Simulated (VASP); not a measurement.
# SrTe (Pm-3m) in VASP: G0W0 quasiparticle levels with PBE

Aim: the G0W0 quasiparticle levels of SrTe with PBE.

Everything below comes from runs of VASP 6.6.1. Logs are shortened: lines on timing, memory, paths and dates and some standing lists are left out, and cuts for length are marked.

## 1. The cell of the first run

It takes space group Pm-3m (No. 221, cubic). Conventional cell: a = 4.079 Å, b = 4.079 Å, c = 4.079 Å, α = 90.00°, β = 90.00°, γ = 90.00°. Within 4.6 Å of Sr (site symmetry m-3m) lie 8 Te at 3.53 Å and 6 Sr at 4.08 Å. Te (site symmetry m-3m) has 8 Sr at 3.53 Å and 6 Te at 4.08 Å within 4.6 Å.

## 2. G0W0 quasiparticle levels, PBE

POSCAR

```
SrTe
1.0
    4.0789689554      0.0000000000      0.0000000000
    0.0000000000      4.0789689554      0.0000000000
    0.0000000000      0.0000000000      4.0789689554
Sr Te
1 1
Direct
    0.0000000000      0.0000000000      0.0000000000
    0.5000000000      0.5000000000      0.5000000000
```

INCAR.step1

```
ALGO = Normal
EDIFF = 1E-8
ENCUT = 500
GGA = PE
ISMEAR = 0
LASPH = T
LCHARG = F
LREAL = F
LWAVE = T
NELM = 80
PREC = Accurate
SIGMA = 0.01
```

INCAR.step2

```
ALGO = Exact
EDIFF = 1E-8
ENCUT = 500
GGA = PE
ISMEAR = 0
ISTART = 1
LASPH = T
LCHARG = F
LOPTICS = T
LREAL = F
LWAVE = T
NBANDS = 263
NELM = 1
PREC = Accurate
SIGMA = 0.01
```

INCAR.step3

```
ALGO = EVGW0
EDIFF = 1E-8
ENCUT = 500
ENCUTGW = 140.0
GGA = PE
ISMEAR = 0
ISTART = 1
LASPH = T
LCHARG = F
LREAL = F
LWAVE = F
NBANDS = 263
NBANDSGW = 16
NELMGW = 1
NOMEGA = 48
PREC = Accurate
PRECFOCK = Fast
SIGMA = 0.01
```

KPOINTS

```
k-points
0
Gamma
  4 4 4
```

Potentials or basis: VASP PAW PBE potentials, release 64 (Sr_sv_GW, Te_GW).

Run with:

```console
cat potpaw_PBE.64/Sr_sv_GW/POTCAR potpaw_PBE.64/Te_GW/POTCAR > POTCAR
cp INCAR.step1 INCAR
mpirun -np 1 vasp_std > vasp.out
cp INCAR.step2 INCAR
mpirun -np 1 vasp_std > vasp.out
cp INCAR.step3 INCAR
mpirun -np 1 vasp_std > vasp.out
```

OUTCAR:

```text
EDIFF = 1E-8
   ENCUT = 500
   ENCUTGW = 140.0
   GGA = PE
   ISMEAR = 0
   ISTART = 1
   LASPH = T
   LREAL = F
   NELMGW = 1
   PREC = Accurate
   PRECFOCK = Fast

 ion  position               nearest neighbor table
   1  0.000  0.000  0.000-   2 3.53   2 3.53   2 3.53   2 3.53   2 3.53   2 3.53   2 3.53   2 3.53

   2  0.500  0.500  0.500-   1 3.53   1 3.53   1 3.53   1 3.53   1 3.53   1 3.53   1 3.53   1 3.53

  LATTYP: Found a simple cubic cell.
 ALAT       =     4.0789689554

  Lattice vectors:

 A1 = (   4.0789689554,   0.0000000000,   0.0000000000)
 A2 = (   0.0000000000,   4.0789689554,   0.0000000000)
 A3 = (   0.0000000000,   0.0000000000,   4.0789689554)

Analysis of symmetry for initial positions (statically):
=====================================================================
 Subroutine PRICEL returns:
 Original cell was already a primitive cell.

 Routine SETGRP: Setting up the symmetry group for a
 simple cubic supercell.

 Subroutine GETGRP returns: Found 48 space group operations
[... 9 lines left out ...]

 Routine SETGRP: Setting up the symmetry group for a
 simple cubic supercell.

 Subroutine GETGRP returns: Found 48 space group operations
[... 11 lines left out ...]
                                     Primitive cell

  volume of cell :      67.8658

  direct lattice vectors                    reciprocal lattice vectors
     4.078968955  0.000000000  0.000000000     0.245159993  0.000000000  0.000000000
     0.000000000  4.078968955  0.000000000     0.000000000  0.245159993  0.000000000
     0.000000000  0.000000000  4.078968955     0.000000000  0.000000000  0.245159993

  length of vectors
     4.078968955  4.078968955  4.078968955     0.245159993  0.245159993  0.245159993

  position of ions in fractional coordinates (direct lattice)
     0.000000000  0.000000000  0.000000000
     0.500000000  0.500000000  0.500000000

  ion indices of the primitive-cell ions
   primitive index   ion index
                 1           1
                 2           2

----------------------------------------------------------------------------------------

 KPOINTS: k-points

Automatic generation of k-mesh.
 Grid dimensions read from file:
 generate k-points for:    4    4    4

 Generating k-lattice:

  Cartesian coordinates                     Fractional coordinates (reciprocal lattice)
     0.061289998  0.000000000  0.000000000     0.250000000  0.000000000  0.000000000
     0.000000000  0.061289998  0.000000000     0.000000000  0.250000000  0.000000000
     0.000000000  0.000000000  0.061289998     0.000000000  0.000000000  0.250000000

  Length of vectors
     0.061289998  0.061289998  0.061289998

  Shift w.r.t. Gamma in fractional coordinates (k-lattice)
     0.000000000  0.000000000  0.000000000

 Subroutine IBZKPT returns following result:
 ===========================================

 Found     10 irreducible k-points:

 Following reciprocal coordinates:
            Coordinates               Weight
  0.000000  0.000000  0.000000      1.000000
  0.250000  0.000000  0.000000      6.000000
  0.500000  0.000000  0.000000      3.000000
  0.250000  0.250000  0.000000     12.000000
  0.500000  0.250000  0.000000     12.000000
  0.500000  0.500000  0.000000      3.000000
  0.250000  0.250000  0.250000      8.000000
  0.500000  0.250000  0.250000     12.000000
  0.500000  0.500000  0.250000      6.000000
  0.500000  0.500000  0.500000      1.000000
   k-points           NKPTS =     10   k-points in BZ     NKDIM =     64   number of bands    NBANDS=    263
   number of dos      NEDOS =    301   number of ions     NIONS =      2
   total plane-waves  NPLWV =  27000
   dimension x,y,z NGX =    30 NGY =   30 NGZ =   30
   dimension x,y,z NGXF=    60 NGYF=   60 NGZF=   60
   ions per type =               1   1
   NGX,Y,Z   is equivalent  to a cutoff of  12.23, 12.23, 12.23 a.u.
   NGXF,Y,Z  is equivalent  to a cutoff of  24.45, 24.45, 24.45 a.u.
 SYSTEM =  unknown system
   PREC   = accura    normal or accurate (medium, high low for compatibility)
   ISTART =      1    job   : 0-new  1-cont  2-samecut
   ICHARG =      0    charge: 1-file 2-atom 10-const
   ISPIN  =      1    spin polarized calculation?
   LNONCOLLINEAR =      F non collinear calculations
   LSORBIT =      F    spin-orbit coupling
   LASPH  =      T    aspherical Exc in radial PAW
   ENCUT  =  500.0 eV  36.75 Ry    6.06 a.u.   7.44  7.44  7.44*2*pi/ulx,y,z
   NELM   =     60;   NELMIN=  2; NELMDL=  0     # of ELM steps
   EDIFF  = 0.1E-07   stopping-criterion for ELM
   LREAL  =      F    real-space projection
   EDIFFG = 0.1E-06   stopping-criterion for IOM
   NSW    =      0    number of steps for IOM
   IBRION =     -1    ionic relax: 0-MD 1-quasi-New 2-CG
   NFREE  =      0    steps in history (QN), initial steepest desc. (CG)
   ISIF   =      0    stress and relaxation
   ISYM   =      3    0-nonsym 1-usesym 2-fastsym
   POTIM  = 0.5000    time-step for ionic-motion
   TEBEG  =    0.0;   TEEND  =   0.0 temperature during run
   PSTRESS=    0.0 pullay stress
   NELECT =      16.0000    total number of electrons
   NUPDOWN=      -1.0000    fix difference up-down
   EMIN   =  10.00;   EMAX   =-10.00  energy-range for DOS
   EFERMI =   0.00;   METHOD = LEGACY
   ISMEAR =     0;   SIGMA  =   0.01  broadening in eV -4-tet -1-fermi 0-gaus
   EFERMI_NEDOS =   21; number of points for ismear=-14 and -15
   IALGO  =     38    algorithm
   IMIX   =      4    mixing-type and parameters
     AMIX     =   0.40;   BMIX     =  1.00
     AMIX_MAG =   1.60;   BMIX_MAG =  1.00
  volume/ion in A,a.u.               =      33.93       228.99
  Fermi-wavevector in a.u.,A,eV,Ry     =   1.011341  1.911158 13.916193  1.022811
  Thomas-Fermi vector in A             =   2.144385
   LORBIT       =      0    0 simple, 1 ext, 2 COOP (PROOUT), +10 PAW based schemes
   GGA     = PE    functional components
   LHFCALC =     T    Hartree Fock is set to
   PRECFOCK=fast      Normal, Fast or Accurate (Low or Medium for compatibility)
   ENCUT4O =  -1.0   cutoff for four orbital integrals eV
   NKREDX  =     1    reduce k-point grid by
   NKREDY  =     1    reduce k-point grid by
   NKREDZ  =     1    reduce k-point grid by
   AEXX    =    1.0000 exact exchange contribution
   HFSCREEN=    0.0000 screening length (either q_TF or 0.3 A-1)
   HFSCREENC=   0.0000 screening length for correlation (either q_TF or 0.3 A-1)
   ENCUTFOCK=  -1.0 apply spherical cutoff to Coloumb kernel
   IVDW    =     0    specifies the selected vdW correction
   LEPSILON=     F    determine dielectric tensor
   LRPA    =     F    only Hartree local field effects (RPA)
   LRPAFORCE           =     F    calculate RPA forces
   ENCUTGW             = 140.0    cutoff for response function in eV
   ENCUTGWSOFT         = 112.0    soft cutoff for Coulomb kernel in GW response function in eV
   ENCUTLF             =  -1.0    cutoff for local field effects
   NELMGW              =     1    number of iterations in solving QP/BSE equation
   NELMHF              =     1    number of iterations in the inner HF iteration
   NKREDLFX            =     1    NKREDLFY  =   1   NKREDLFZ  =   1
 non-spin polarized calculation
 Gauss-broadening in eV      SIGMA  =   0.01
  energy-cutoff  :      500.00
  volume of cell :       67.87
 maximum number of plane-waves:      1750
 NGX is ok and might be reduce to    30
  NGX = 16; NGY = 16; NGZ = 16
   NGX = 15   NGY = 15   NGZ = 15
 maximum number of plane-waves:       280

 QP shifts <psi_nk| G(iteration)W_0 |psi_nk>: iteration 1
 for sc-GW calculations column KS-energies equals QP-energies in previous step
 and V_xc(KS)=  KS-energies - (<T + V_ion + V_H > + <T+V_H+V_ion>^1  + <V_x>^1)

 k-point   1 :       0.0000    0.0000    0.0000
  band No.  KS-energies  QP-energies   sigma(KS)   V_xc(KS)     V^pw_x(r,r')   Z            occupation Imag(sigma)

      1     -30.6502     -31.5685     -19.0518     -17.4619     -28.9396       0.5775       2.0000       1.1524
      2     -12.5736     -14.2031     -18.9128     -16.6143     -23.0554       0.7089       2.0000       0.4039
      3     -12.5736     -14.2031     -18.9128     -16.6143     -23.0554       0.7089       2.0000       0.4039
      4     -12.5736     -14.2031     -18.9128     -16.6143     -23.0554       0.7089       2.0000       0.4039
      5      -5.6939      -6.5096     -11.9953     -10.8198     -17.1374       0.6939       2.0000       1.2629
      6       4.6452       3.8421     -11.5323     -10.4750     -12.6422       0.7596       2.0000       0.1588
[... 8 lines left out ...]
     15      13.8690      14.4010      -9.3257     -10.0233      -4.2773       0.7626       0.0000      -0.4759
     16      13.8690      14.4010      -9.3257     -10.0233      -4.2773       0.7626       0.0000      -0.4759

 k-point   2 :       0.2500    0.0000    0.0000
  band No.  KS-energies  QP-energies   sigma(KS)   V_xc(KS)     V^pw_x(r,r')   Z            occupation Imag(sigma)

      1     -30.6457     -31.5655     -19.0570     -17.4674     -28.9431       0.5786       2.0000       1.1519
      2     -12.6768     -14.2848     -18.7288     -16.4448     -22.9415       0.7040       2.0000       0.4416
      3     -12.5636     -14.1916     -18.9235     -16.6297     -23.0614       0.7097       2.0000       0.3994
      4     -12.5636     -14.1916     -18.9235     -16.6297     -23.0614       0.7097       2.0000       0.3994
      5      -5.3766      -6.1734     -12.2219     -11.0745     -17.2086       0.6945       2.0000       1.1835
      6       2.3765       1.5470     -10.5531      -9.4373     -12.1390       0.7434       2.0000       0.2363
[... 8 lines left out ...]
     15      11.7262      11.9550      -8.2455      -8.5427      -3.6594       0.7702       0.0000      -0.3346
     16      14.3284      14.6912      -9.0938      -9.5658      -3.9389       0.7687       0.0000      -0.5784

 k-point   3 :       0.5000    0.0000    0.0000
  band No.  KS-energies  QP-energies   sigma(KS)   V_xc(KS)     V^pw_x(r,r')   Z            occupation Imag(sigma)

      1     -30.6411     -31.5637     -19.0622     -17.4730     -28.9466       0.5805       2.0000       1.1513
      2     -12.7763     -14.3663     -18.5588     -16.2895     -22.8390       0.7006       2.0000       0.4785
      3     -12.5536     -14.1807     -18.9337     -16.6453     -23.0661       0.7110       2.0000       0.3948
      4     -12.5536     -14.1807     -18.9337     -16.6453     -23.0661       0.7110       2.0000       0.3948
      5      -5.0048      -5.7707     -12.5050     -11.4015     -17.3166       0.6940       2.0000       1.0946
      6       1.0719       0.1697     -10.2850      -9.0501     -12.4819       0.7306       2.0000       0.3509
[... 114 lines left out ...]
      1     -30.6280     -31.5606     -19.0811     -17.4884     -28.9562       0.5856       2.0000       1.1511
      2     -12.7124     -14.3303     -18.7176     -16.4213     -22.8988       0.7045       2.0000       0.4196
      3     -12.7124     -14.3303     -18.7176     -16.4213     -22.8988       0.7045       2.0000       0.4196
      4     -12.6187     -14.2400     -18.8410     -16.5555     -22.9875       0.7094       2.0000       0.3978
      5      -4.5876      -5.3040     -12.4181     -11.3882     -17.1361       0.6956       2.0000       1.0540
      6       2.2338       1.3559     -10.8922      -9.7039     -12.7302       0.7387       2.0000       0.2555
[... 8 lines left out ...]
     15      12.4950      13.0319     -10.0079     -10.7175      -4.7927       0.7567       0.0000      -0.5099
     16      12.4950      13.0319     -10.0079     -10.7175      -4.7927       0.7567       0.0000      -0.5099

 k-point  10 :       0.5000    0.5000    0.5000
  band No.  KS-energies  QP-energies   sigma(KS)   V_xc(KS)     V^pw_x(r,r')   Z            occupation Imag(sigma)

      1     -30.6238     -31.5577     -19.0875     -17.4933     -28.9595       0.5859       2.0000       1.1503
      2     -12.6972     -14.3044     -18.7311     -16.4484     -22.9004       0.7041       2.0000       0.4057
      3     -12.6972     -14.3044     -18.7311     -16.4484     -22.9004       0.7041       2.0000       0.4057
      4     -12.6972     -14.3044     -18.7311     -16.4484     -22.9004       0.7041       2.0000       0.4057
      5      -4.3193      -5.0104     -12.5481     -11.5536     -17.1513       0.6949       2.0000       0.9995
      6       2.0818       1.2213     -10.7391      -9.5706     -12.5846       0.7364       2.0000       0.2647
[... 8 lines left out ...]
     15      11.8083      12.6340     -11.3118     -12.4341      -6.1124       0.7357       0.0000      -0.3932
     16      11.8083      12.6340     -11.3118     -12.4341      -6.1124       0.7357       0.0000      -0.3932
```

Wall time 23 min (1 thread of AMD EPYC 7R13, shared host); peak memory 0.92 GiB.

Results:

```yaml
Band_gap_on_the_k_mesh_mean-field_level: 0.44 eV, direct
Quasiparticle_gap: 1.36 eV
Least_direct_quasiparticle_gap: 1.36 eV
```

Mean-field levels at points of the mesh, in eV from the valence-band top:
```tsv
k point	band 5	band 6	band 7	band 8	band 9	band 10	band 11	band 12
(0.00, 0.00, 0.00)	-11.06	-0.72	-0.72	-0.72	0.89	0.89	1.71	4.62
(0.50, 0.00, 0.00)	-10.37	-4.30	-0.96	-0.96	1.81	4.15	4.90	5.01
(0.50, 0.50, 0.00)	-10.19	-2.98	-2.98	0.00	0.44	2.85	3.05	3.05
(0.50, 0.50, 0.50)	-9.69	-3.29	-3.29	-3.29	3.33	3.33	3.33	6.35
```

Caveat: screening cutoff and mesh are small and nothing is extrapolated, so the quasiparticle values aren't converged; spin-orbit coupling is left out, which moves the levels of the heavy elements. A k mesh can miss the band edges.

A closer look at the VASP input:

The output of the VASP run above holds a warning:

```
Automatic setting of frequency mesh for GW failed. Frequency mesh
properly not suitable for determining QP energies. Consider
increasing number of kpoints.
```

The frequency grid, with NOMEGA = 48 and OMEGAMAX left to VASP, is too coarse for a Kohn–Sham gap of 0.44 eV. The warning speaks of k-points, but it appears when OMEGAMAX/NOMEGA is more than about half the Kohn–Sham gap, and a denser frequency grid ends it on the same k mesh.

So the calculation was run again with these lines in the INCAR, all else as before:

```
NOMEGA = 160
OMEGAMAX = 30
```

The warning no longer appears. A third run, with NOMEGA = 256, tests whether that is enough.

|  | first run | second run | third run |
| --- | --- | --- | --- |
| quasiparticle gap (eV) | 1.36 | 1.28 | 1.27 |

The coarse grid made the gap 0.08 eV wider than the second run's. Refining further moves it by only 0.01 eV, so about 1.27 eV is the value to keep from these settings. The k mesh, the bands and the response cutoff are unchanged, so this says nothing about their convergence.

All runs used VASP 6.6.1, the later ones in a build with local bug fixes that don't change this comparison. The second took 14 min on one core of an Intel Xeon Platinum 8375C, on a shared host.
